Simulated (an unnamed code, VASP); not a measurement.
**SnO2 in two plane-wave programs**

One calculation is typed for both programs; each brings its own data sets. How far apart do they land? The cell is taken from a series of runs on this material, whose earlier steps may have relaxed, scaled, displaced or heated it; both programs get it as it stands.

Calculated with the unnamed code; plane waves, with VASP 6.6.1 beside it; PBE.

### 1. Starting point

The cell holds 3 atoms: 1 Sn and 2 O. Cell: a = 3.256 Å, b = 3.256 Å, c = 28.700 Å, α = 90.0°, β = 90.0°, γ = 120.0°. Vacuum lies along c.

Structure file:

```cif
data_structure
_symmetry_space_group_name_H-M 'P 1'
_symmetry_Int_Tables_number 1
_cell_length_a 3.2565
_cell_length_b 3.2565
_cell_length_c 28.7000
_cell_angle_alpha 90.000
_cell_angle_beta 90.000
_cell_angle_gamma 120.000
_cell_volume 263.58
loop_
_atom_site_label
_atom_site_type_symbol
_atom_site_fract_x
_atom_site_fract_y
_atom_site_fract_z
_atom_site_occupancy
Sn1 Sn 0.33333 0.66667 0.34843 1
O2 O 0.66667 0.33333 0.39101 1
O3 O 0.66667 0.33333 0.30585 1
```

### 2. VASP: zone-centre phonons, PBE

Second derivatives magnify differences that forces hide, and they need a tight electronic threshold.

Lines of VASP's logs that name or quote its potential files are left out.

File INCAR:

```
SYSTEM = SnO2
PREC = Accurate
ENCUT = 600
EDIFF = 1E-08
NELM = 120
ISMEAR = 0
SIGMA = 0.02
LREAL = .FALSE.
ALGO = Normal
GGA = PE
NBANDS = 19
LORBIT = 11
LWAVE = .FALSE.
LCHARG = .FALSE.
ISIF = 2
LDIPOL = .TRUE.
IDIPOL = 3
DIPOL = 0.5 0.5 0.348
LVHAR = .TRUE.
IBRION = 8
LASPH = .TRUE.
GGA_COMPAT = .FALSE.
NELMDL = -8
KPAR = 2
```

File POSCAR:

```
SnO2
1.0
    3.2564973223      0.0000000000      0.0000000000
   -1.6282486611      2.8202094085      0.0000000000
    0.0000000000      0.0000000000     28.7000000000
Sn O
1 2
Direct
    0.3333333333      0.6666666667      0.3484320557
    0.6666666666      0.3333333334      0.3910107621
    0.6666666666      0.3333333334      0.3058533493
```

File KPOINTS:

```
Automatic mesh
0
Gamma
12 12 1
0 0 0
```

Potentials, in the order of the species: Sn_d and O (PBE family, release 64).

Run with:

```
$ mpirun -np 2 vasp_std
```

Numbers of over 12 decimals in the logs are rounded to 6 here.

What it wrote:

```text
[banner, memory and clock lines left out]
running    2 mpi-ranks, on    1 nodes
 distrk:  each k-point on    1 cores,    2 groups
 distr:  one band on    1 cores,    1 groups

 POSCAR found type information on POSCAR SnO
 POSCAR found :  2 types and       3 ions
 LDA part: xc-table for (Slater+PW92), standard interpolation
 POSCAR, INCAR and KPOINTS ok, starting setup
 FFT: planning ... GRIDC
 FFT: planning ... GRID_SOFT
 FFT: planning ... GRID
 WAVECAR not read
 entering main loop
       N       E                     dE             d eps       ncg     rms          rms(c)
DAV:   1     0.238299552493E+03    0.23830E+03   -0.12130E+04   826   0.123E+03
DAV:   2     0.198183987719E+02   -0.21848E+03   -0.21136E+03   978   0.273E+02
DAV:   3    -0.183513304438E+02   -0.38170E+02   -0.37598E+02   864   0.130E+02
DAV:   4    -0.195783188641E+02   -0.12270E+01   -0.12259E+01   970   0.288E+01
DAV:   5    -0.195988737654E+02   -0.20555E-01   -0.20553E-01   954   0.387E+00
DAV:   6    -0.195995891416E+02   -0.71538E-03   -0.71535E-03  1000   0.721E-01
DAV:   7    -0.195996151516E+02   -0.26010E-04   -0.26010E-04  1007   0.108E-01
DAV:   8    -0.195996153366E+02   -0.18499E-06   -0.18499E-06  1014   0.968E-03    0.101E+01
DAV:   9    -0.166202794290E+02    0.29793E+01   -0.16692E+01  1158   0.683E+01    0.445E+00
DAV:  10    -0.165585447989E+02    0.61735E-01   -0.12062E+00   815   0.823E+00    0.219E+00
DAV:  11    -0.165205762177E+02    0.37969E-01   -0.15739E-01   925   0.301E+00    0.698E-01
DAV:  12    -0.165160945298E+02    0.44817E-02   -0.17044E-02  1088   0.144E+00    0.171E-01
DAV:  13    -0.165172584128E+02   -0.11639E-02   -0.25002E-03   858   0.504E-01    0.541E-02
DAV:  14    -0.165176074785E+02   -0.34907E-03   -0.80595E-04  1082   0.289E-01    0.373E-02
[...]
DAV:  21    -0.165180674141E+02   -0.10840E-05   -0.12742E-07   925   0.294E-03    0.248E-04
DAV:  22    -0.165180680489E+02   -0.63484E-06   -0.30884E-08   707   0.141E-03    0.242E-04
DAV:  23    -0.165180686704E+02   -0.62142E-06   -0.68947E-09   735   0.346E-04    0.105E-04
DAV:  24    -0.165180690462E+02   -0.37582E-06   -0.57365E-09   650   0.434E-04    0.561E-05
DAV:  25    -0.165180693322E+02   -0.28603E-06   -0.23339E-09   716   0.206E-04    0.275E-05
DAV:  26    -0.165180693874E+02   -0.55151E-07   -0.66438E-11   772   0.998E-05    0.166E-05
DAV:  27    -0.165180694306E+02   -0.43233E-07   -0.12243E-10   678   0.889E-05    0.408E-06
DAV:  28    -0.165180694351E+02   -0.45202E-08    0.14181E-10   722   0.365E-05
   1 F= -.16518069E+02 E0= -.16518010E+02  d E =-.117871E-03
 Linear response reoptimize wavefunctions to high precision
DAV:   1    -0.165180694408E+02   -0.56648E-08    0.15036E-10   592   0.267E-05
DAV:   2    -0.165180694408E+02   -0.34561E-10    0.15806E-10   617   0.828E-06
 Linear response DOF=           4
 Linear response progress:
  Degree of freedom:   1/  4
       N       E                     dE             d eps       ncg     rms          rms(c)
RMM:   1    -0.201787757906E+00   -0.20179E+00    0.13369E+00  3533   0.160E+01
RMM:   2    -0.207079825272E+00   -0.52921E-02   -0.17191E-02  5071   0.104E+00    0.996E-02
RMM:   3    -0.206671997737E+00    0.40783E-03   -0.14763E-03  5120   0.260E-01    0.542E-02
RMM:   4    -0.206138773567E+00    0.53322E-03   -0.16208E-04  5272   0.945E-02    0.263E-02
RMM:   5    -0.205896537120E+00    0.24224E-03   -0.36649E-05  5362   0.426E-02    0.651E-03
RMM:   6    -0.205887802242E+00    0.87349E-05   -0.67249E-06  5850   0.157E-02    0.261E-03
RMM:   7    -0.205898523508E+00   -0.10721E-04   -0.14314E-06  5802   0.588E-03    0.359E-04
RMM:   8    -0.205900148928E+00   -0.16254E-05   -0.32139E-07  6010   0.231E-03    0.280E-04
RMM:   9    -0.205902296131E+00   -0.21472E-05    0.17358E-07  5936   0.987E-04    0.325E-05
RMM:  10    -0.205902454138E+00   -0.15801E-06    0.49355E-08  6237   0.433E-04    0.296E-05
RMM:  11    -0.205902563662E+00   -0.10952E-06    0.13937E-09  6170   0.208E-04    0.212E-05
RMM:  12    -0.205902675730E+00   -0.11207E-06    0.33817E-09  6082   0.112E-04    0.755E-06
RMM:  13    -0.205902719666E+00   -0.43936E-07    0.15956E-09  6005   0.664E-05    0.154E-06
RMM:  14    -0.205902736155E+00   -0.16489E-07    0.93626E-09  5837   0.436E-05    0.124E-06
RMM:  15    -0.205902752667E+00   -0.16513E-07    0.11051E-08  5281   0.307E-05    0.266E-07
RMM:  16    -0.205902748142E+00    0.45257E-08    0.13007E-08  4229   0.234E-05    0.754E-07
 first order change of Fermi-energy   0.86530E-05
 force on displaced ion       1 direction 1 :  -6.472  -0.000   0.000
 Linear response progress:
  Degree of freedom:   2/  4
       N       E                     dE             d eps       ncg     rms          rms(c)
RMM:   1    -0.256311474083E+00   -0.25631E+00    0.21238E+00  1024   0.183E+01
RMM:   2    -0.255433915692E+00    0.87756E-03   -0.34093E-02  1402   0.144E+00    0.797E-01
RMM:   3    -0.268846556861E+00   -0.13413E-01   -0.97419E-02  1394   0.157E+00    0.160E+00
RMM:   4    -0.233086339961E+00    0.35760E-01   -0.32162E-02  1388   0.102E+00    0.367E-01
RMM:   5    -0.228948770536E+00    0.41376E-02   -0.18946E-02  1412   0.778E-01    0.810E-02
RMM:   6    -0.229126328180E+00   -0.17756E-03   -0.20924E-03  1475   0.234E-01    0.455E-02
RMM:   7    -0.229005530386E+00    0.12080E-03   -0.54757E-04  1379   0.932E-02    0.177E-02
RMM:   8    -0.229018494333E+00   -0.12964E-04   -0.11224E-04  1420   0.441E-02    0.740E-03
RMM:   9    -0.229132544682E+00   -0.11405E-03   -0.45400E-05  1447   0.245E-02    0.285E-03
RMM:  10    -0.229186293958E+00   -0.53749E-04   -0.16635E-05  1411   0.107E-02    0.269E-03
RMM:  11    -0.229217668011E+00   -0.31374E-04   -0.12498E-05  1424   0.825E-03    0.127E-03
RMM:  12    -0.229224224961E+00   -0.65570E-05   -0.31547E-06  1476   0.377E-03    0.758E-04
RMM:  13    -0.229219686304E+00    0.45387E-05   -0.20041E-06  1443   0.245E-03    0.423E-04
RMM:  14    -0.229215088167E+00    0.45981E-05   -0.42250E-07  1518   0.116E-03    0.289E-04
RMM:  15    -0.229211775582E+00    0.33126E-05    0.13317E-06  1391   0.902E-04    0.312E-04
RMM:  16    -0.229206267946E+00    0.55076E-05   -0.50795E-07  1484   0.467E-04    0.135E-04
RMM:  17    -0.229203713447E+00    0.25545E-05    0.64648E-07  1462   0.306E-04    0.485E-05
RMM:  18    -0.229202824353E+00    0.88909E-06   -0.23368E-07  1456   0.157E-04    0.192E-05
RMM:  19    -0.229202525693E+00    0.29866E-06    0.29111E-07  1480   0.771E-05    0.945E-06
RMM:  20    -0.229202309753E+00    0.21594E-06   -0.42890E-08  1399   0.726E-05    0.530E-06
RMM:  21    -0.229202329810E+00   -0.20057E-07    0.17746E-07  1506   0.202E-05    0.917E-07
RMM:  22    -0.229202321576E+00    0.82339E-08    0.56566E-09  1413   0.145E-05    0.165E-06
 first order change of Fermi-energy   0.11927E+00
 force on displaced ion       1 direction 3 :  -0.000  -0.000 -14.373
 Linear response progress:
  Degree of freedom:   3/  4
       N       E                     dE             d eps       ncg     rms          rms(c)
RMM:   1    -0.365680719743E+00   -0.36568E+00    0.24550E-01  5927   0.366E+00
RMM:   2    -0.355624202666E+00    0.10057E-01   -0.93600E-03  4722   0.907E-01    0.173E-01
RMM:   3    -0.356952052613E+00   -0.13278E-02   -0.10834E-03  5007   0.262E-01    0.942E-02
RMM:   4    -0.358329259392E+00   -0.13772E-02   -0.37074E-04  4746   0.153E-01    0.150E-02
RMM:   5    -0.358255441138E+00    0.73818E-04   -0.35128E-05  5229   0.461E-02    0.335E-03
RMM:   6    -0.358211901385E+00    0.43540E-04   -0.64084E-06  5560   0.173E-02    0.191E-03
RMM:   7    -0.358210214529E+00    0.16869E-05   -0.13128E-06  5610   0.674E-03    0.129E-03
RMM:   8    -0.358211479797E+00   -0.12653E-05    0.21813E-07  5586   0.344E-03    0.755E-04
RMM:   9    -0.358213289212E+00   -0.18094E-05    0.94727E-08  5616   0.139E-03    0.121E-04
RMM:  10    -0.358212992463E+00    0.29675E-06    0.36943E-07  5921   0.595E-04    0.709E-05
RMM:  11    -0.358212820229E+00    0.17223E-06   -0.51800E-08  5690   0.237E-04    0.103E-05
RMM:  12    -0.358213057229E+00   -0.23700E-06    0.78244E-10  5955   0.109E-04    0.710E-06
RMM:  13    -0.358213058400E+00   -0.11718E-08    0.41119E-08  6241   0.462E-05    0.155E-06
 first order change of Fermi-energy  -0.98858E-04
 force on displaced ion       2 direction 1 :  -0.370  -0.001  -0.001
 Linear response progress:
  Degree of freedom:   4/  4
       N       E                     dE             d eps       ncg     rms          rms(c)
RMM:   1    -0.403997395687E+00   -0.40400E+00    0.29162E-01  1631   0.401E+00
RMM:   2    -0.390402645996E+00    0.13595E-01   -0.18908E-02  1383   0.975E-01    0.476E-01
RMM:   3    -0.395903104837E+00   -0.55005E-02   -0.25577E-02  1356   0.854E-01    0.717E-01
RMM:   4    -0.388038412315E+00    0.78647E-02   -0.78552E-03  1285   0.509E-01    0.717E-02
RMM:   5    -0.388614696418E+00   -0.57628E-03   -0.28942E-04  1286   0.120E-01    0.323E-02
RMM:   6    -0.388932866645E+00   -0.31817E-03   -0.72054E-05  1402   0.571E-02    0.106E-02
RMM:   7    -0.388942776398E+00   -0.99098E-05   -0.72284E-06  1303   0.202E-02    0.285E-03
RMM:   8    -0.388968283304E+00   -0.25507E-04   -0.17195E-06  1390   0.782E-03    0.148E-03
RMM:   9    -0.389019950627E+00   -0.51667E-04   -0.23052E-06  1323   0.612E-03    0.902E-04
RMM:  10    -0.389032540791E+00   -0.12590E-04   -0.47161E-07  1365   0.299E-03    0.402E-04
RMM:  11    -0.389040985821E+00   -0.84450E-05   -0.10416E-06  1363   0.204E-03    0.211E-04
RMM:  12    -0.389040968607E+00    0.17215E-07   -0.79107E-07  1401   0.102E-03    0.132E-04
RMM:  13    -0.389039150011E+00    0.18186E-05    0.15165E-07  1488   0.672E-04    0.592E-05
RMM:  14    -0.389036979751E+00    0.21703E-05    0.78025E-07  1390   0.344E-04    0.300E-05
RMM:  15    -0.389034965133E+00    0.20146E-05    0.14454E-07  1486   0.199E-04    0.250E-05
RMM:  16    -0.389033563574E+00    0.14016E-05   -0.33398E-08  1429   0.134E-04    0.914E-06
RMM:  17    -0.389032943159E+00    0.62041E-06    0.62120E-09  1397   0.901E-05    0.455E-06
RMM:  18    -0.389032653583E+00    0.28958E-06    0.42967E-08  1412   0.709E-05    0.261E-06
RMM:  19    -0.389032586178E+00    0.67405E-07    0.65757E-09  1473   0.349E-05    0.130E-06
RMM:  20    -0.389032606361E+00   -0.20183E-07    0.27134E-08  1434   0.252E-05    0.787E-07
RMM:  21    -0.389032629561E+00   -0.23200E-07   -0.28211E-08  1390   0.154E-05    0.518E-07
RMM:  22    -0.389032677881E+00   -0.48320E-07   -0.14608E-10  1324   0.151E-05    0.426E-07
RMM:  23    -0.389032699362E+00   -0.21481E-07   -0.48314E-09  1314   0.122E-05    0.146E-07
RMM:  24    -0.389032705898E+00   -0.65364E-08    0.15295E-09  1178   0.111E-05    0.690E-08
 first order change of Fermi-energy  -0.10333E+01
 force on displaced ion       2 direction 3 :  -0.000   0.000 -14.705
 Linear response finished
```

OUTCAR, selected parts (step 2):

```text
ion  position               nearest neighbor table
   1  0.333  0.667  0.348-   2 2.24   3 2.24   2 2.24   3 2.24   2 2.24   3 2.24
   2  0.667  0.333  0.391-   1 2.24   1 2.24   1 2.24
   3  0.667  0.333  0.306-   1 2.24   1 2.24   1 2.24

  LATTYP: Found a hexagonal cell.
 ALAT       =     3.2564973223
 C/A-ratio  =     8.8131501916

 Subroutine GETGRP returns: Found 12 space group operations
 (whereof  6 operations were pure point group operations)

The static configuration has the point symmetry C_3v.
 The point group associated with its full space group is D_3h.

 Found     19 irreducible k-points:

   k-points           NKPTS =     19   k-points in BZ     NKDIM =     19   number of bands    NBANDS=     19

   dimension x,y,z NGX =    28 NGY =   28 NGZ =  240
   dimension x,y,z NGXF=    56 NGYF=   56 NGZF=  480

   ENCUT  =  600.0 eV  44.10 Ry    6.64 a.u.   6.50  6.50 57.32*2*pi/ulx,y,z

   NELECT =      26.0000    total number of electrons

 k-points in reciprocal lattice and weights: Automatic mesh
   0.00000000  0.00000000  0.00000000       0.007
   0.08333333  0.00000000  0.00000000       0.042
   0.16666667 -0.00000000  0.00000000       0.042
   0.25000000  0.00000000  0.00000000       0.042
   0.33333333  0.00000000  0.00000000       0.042
   0.41666667  0.00000000  0.00000000       0.042
   0.50000000  0.00000000  0.00000000       0.021
   0.08333333  0.08333333  0.00000000       0.042
   0.16666667  0.08333333  0.00000000       0.083
[...]
0.33333333  0.25000000  0.00000000       0.083
   0.33333333  0.33333333  0.00000000       0.014

 dipolmoment           0.000000      0.000000     -0.000000 electrons x Angstroem

 average (electrostatic) potential at core
       1-112.6180       2 -80.3115       3 -80.3115

  Total       -4.4595728     -4.4595728      0.0353027     -0.0000000      0.0000000      0.0000000
  in kB      -27.1075248    -27.1075248      0.2145877     -0.0000000      0.0000000      0.0000000
  external PRESSURE =     -18.0001540 kB  Pullay stress =       0.0000000 kB

  energy-cutoff  :      600.00
  volume of cell :      263.58
      direct lattice vectors                 reciprocal lattice vectors
     3.256497322  0.000000000  0.000000000     0.307078404  0.177291799  0.000000000
    -1.628248661  2.820209408  0.000000000     0.000000000  0.354583598  0.000000000
     0.000000000  0.000000000 28.700000000     0.000000000  0.000000000  0.034843206

 POSITION                                       TOTAL-FORCE (eV/Angst)
 -----------------------------------------------------------------------------------
     -0.00000      1.88014     10.00000         0.000000      0.000000     -0.000000
      1.62825      0.94007     11.22201        -0.000000     -0.000000      0.045747
      1.62825      0.94007      8.77799         0.000000     -0.000000     -0.045747
 -----------------------------------------------------------------------------------
    total drift:                                0.000001     -0.000001     -0.000107

 Eigenvectors and eigenvalues of the dynamical matrix
 ----------------------------------------------------

   1 f  =   16.890018 THz   106.123114 2PiTHz  563.390361 cm-1    69.851471 meV
             X         Y         Z           dx          dy          dz
     -0.000000  1.880140 10.000000     0.000000    0.000000    0.000000
      1.628249  0.940070 11.222009    -0.000000   -0.000000   -0.707107
      1.628249  0.940070  8.777991    -0.000000   -0.000000    0.707107

   2 f  =   13.948868 THz    87.643321 2PiTHz  465.284147 cm-1    57.687856 meV
             X         Y         Z           dx          dy          dz
     -0.000000  1.880140 10.000000     0.000000    0.000000    0.395590
      1.628249  0.940070 11.222009    -0.000000   -0.000000   -0.649426
      1.628249  0.940070  8.777991    -0.000000   -0.000000   -0.649426

   3 f  =    7.913274 THz    49.720566 2PiTHz  263.958405 cm-1    32.726656 meV
             X         Y         Z           dx          dy          dz
     -0.000000  1.880140 10.000000     0.220889    0.404963    0.000000
      1.628249  0.940070 11.222009    -0.300422   -0.550775    0.000000
      1.628249  0.940070  8.777991    -0.300422   -0.550775    0.000000

   4 f  =    7.913274 THz    49.720566 2PiTHz  263.958405 cm-1    32.726656 meV
             X         Y         Z           dx          dy          dz
     -0.000000  1.880140 10.000000    -0.404963    0.220889   -0.000000
      1.628249  0.940070 11.222009     0.550775   -0.300422   -0.000000
      1.628249  0.940070  8.777991     0.550775   -0.300422   -0.000000

   5 f/i=    0.004438 THz     0.027884 2PiTHz    0.148033 cm-1     0.018354 meV
             X         Y         Z           dx          dy          dz
     -0.000000  1.880140 10.000000    -0.869136   -0.178371    0.000000
      1.628249  0.940070 11.222009    -0.319521   -0.065575    0.000000
      1.628249  0.940070  8.777991    -0.319521   -0.065575    0.000000

   6 f/i=    0.004438 THz     0.027884 2PiTHz    0.148033 cm-1     0.018354 meV
             X         Y         Z           dx          dy          dz
     -0.000000  1.880140 10.000000    -0.178371    0.869136    0.000000
      1.628249  0.940070 11.222009    -0.065575    0.319521    0.000000
      1.628249  0.940070  8.777991    -0.065575    0.319521    0.000000

   7 f/i=    1.008529 THz     6.336775 2PiTHz   33.640907 cm-1     4.170939 meV
             X         Y         Z           dx          dy          dz
     -0.000000  1.880140 10.000000    -0.000000   -0.000000   -0.918427
      1.628249  0.940070 11.222009    -0.000000   -0.000000   -0.279724
      1.628249  0.940070  8.777991    -0.000000   -0.000000   -0.279724

   8 f/i=    6.164171 THz    38.730626 2PiTHz  205.614599 cm-1    25.492950 meV
             X         Y         Z           dx          dy          dz
     -0.000000  1.880140 10.000000    -0.000000   -0.000000   -0.000000
      1.628249  0.940070 11.222009     0.620769   -0.338594   -0.000000
      1.628249  0.940070  8.777991    -0.620769    0.338594   -0.000000

   9 f/i=    6.164171 THz    38.730626 2PiTHz  205.614599 cm-1    25.492950 meV
             X         Y         Z           dx          dy          dz
     -0.000000  1.880140 10.000000     0.000000   -0.000000    0.000000
      1.628249  0.940070 11.222009    -0.338594   -0.620769    0.000000
      1.628249  0.940070  8.777991     0.338594    0.620769    0.000000

 ELASTIC MODULI CONTR FROM IONIC RELAXATION (kBar)
 Direction    XX          YY          ZZ          XY          YZ          ZX
 --------------------------------------------------------------------------------
 XX         -13.6410    -11.8759    -69.3711     -0.0000      0.0000     -0.0000
 YY         -11.8759    -13.6410    -69.3711     -0.0000     -0.0000      0.0000
 ZZ         -69.3711    -69.3711   -377.1892     -0.0000      0.0000     -0.0000
 XY          -0.0000     -0.0000     -0.0000     -0.8825     -0.0000      0.0000
 YZ           0.0000     -0.0000      0.0000     -0.0000     -0.0000     -0.0000
 ZX          -0.0000      0.0000     -0.0000      0.0000      0.0000      0.0000
 --------------------------------------------------------------------------------

 vacuum level on the upper side and lower side of the slab         2.036         2.036
```

The gap is read on the k-mesh alone, so it is an upper bound where the band edges lie off the mesh. Energies printed during the response cycles are not total energies of the cell. The gap is under twice the smearing width, so the edge states are partly filled and the run can't tell a small gap from a semimetal.

### A fault in the set-up: the dipole correction in a response run

The input of VASP's phonon run in step 2 combines linear response (IBRION = 8) with the dipole correction (LDIPOL). VASP doesn't warn of that, but in this version the combination can spoil the modes that move atoms along the normal. The modes show it: a free slab can be moved in any direction at no cost, so three of them must be zero, yet only two lie within 10 cm⁻¹ of zero.

The rerun leaves the dipole correction out. Changes to INCAR:

```diff
-LDIPOL = .TRUE.
-IDIPOL = 3
-DIPOL = 0.5 0.5 0.348
-LVHAR = .TRUE.
-KPAR = 2
+KPAR = 4
```

KPAR shares the k points among the ranks. The runs of the test:

| run | LDIPOL |
| --- | --- |
| first run | on |
| rerun | off |
| finite displacements | on |

The modes in cm⁻¹, with imaginary ones negative and each column sorted, so that a row need not be the same vibration throughout:

| no. | first run | rerun | finite displacements |
| --- | --- | --- | --- |
| 1 | -205.6 | -205.6 | -205.6 |
| 2 | -205.6 | -205.6 | -205.6 |
| 3 | -33.6 | -0.1 | -0.2 |
| 4 | -0.1 | -0.1 | -0.1 |
| 5 | -0.1 | 0.0 | -0.1 |
| 6 | 264.0 | 264.0 | 264.2 |
| 7 | 264.0 | 264.0 | 264.2 |
| 8 | 465.3 | 440.6 | 443.4 |
| 9 | 563.4 | 562.7 | 565.0 |

Finite displacements (IBRION = 6) are an independent check, and do work with the dipole correction. Row by row, the rerun and that check differ by at most 2.8 cm⁻¹. The first run was on 2 MPI ranks of AMD EPYC 9R45 (Zen 5), shared host. The new runs used another build of VASP 6.6.1, on 4 MPI ranks of AMD EPYC (Zen 4) in a virtual machine, shared host.

Row by row, the first run and the rerun differ most at no. 3 (-33.6 against -0.1 cm⁻¹) and no. 8 (465.3 against 440.6 cm⁻¹). These values supersede the first ones. Other numbers and conclusions above still rest on the first settings, and may be off too.

(Part 1 of 2 ends here.)

[Lines on the potential files, build, host, timing and source positions are cut from VASP's logs without a mark.]

[Logs are printed without paths, hosts, clocks, repeated set-up lines and the standing remarks that a program may print on its own settings, such as how far it seeks lower states.]

[Hosts, paths, dates, database ids (printed as entryN), source tags and the programs' standing remarks are cut or masked in the printed files.]

[VASP runs that did not converge can be left out without a line of their own.]
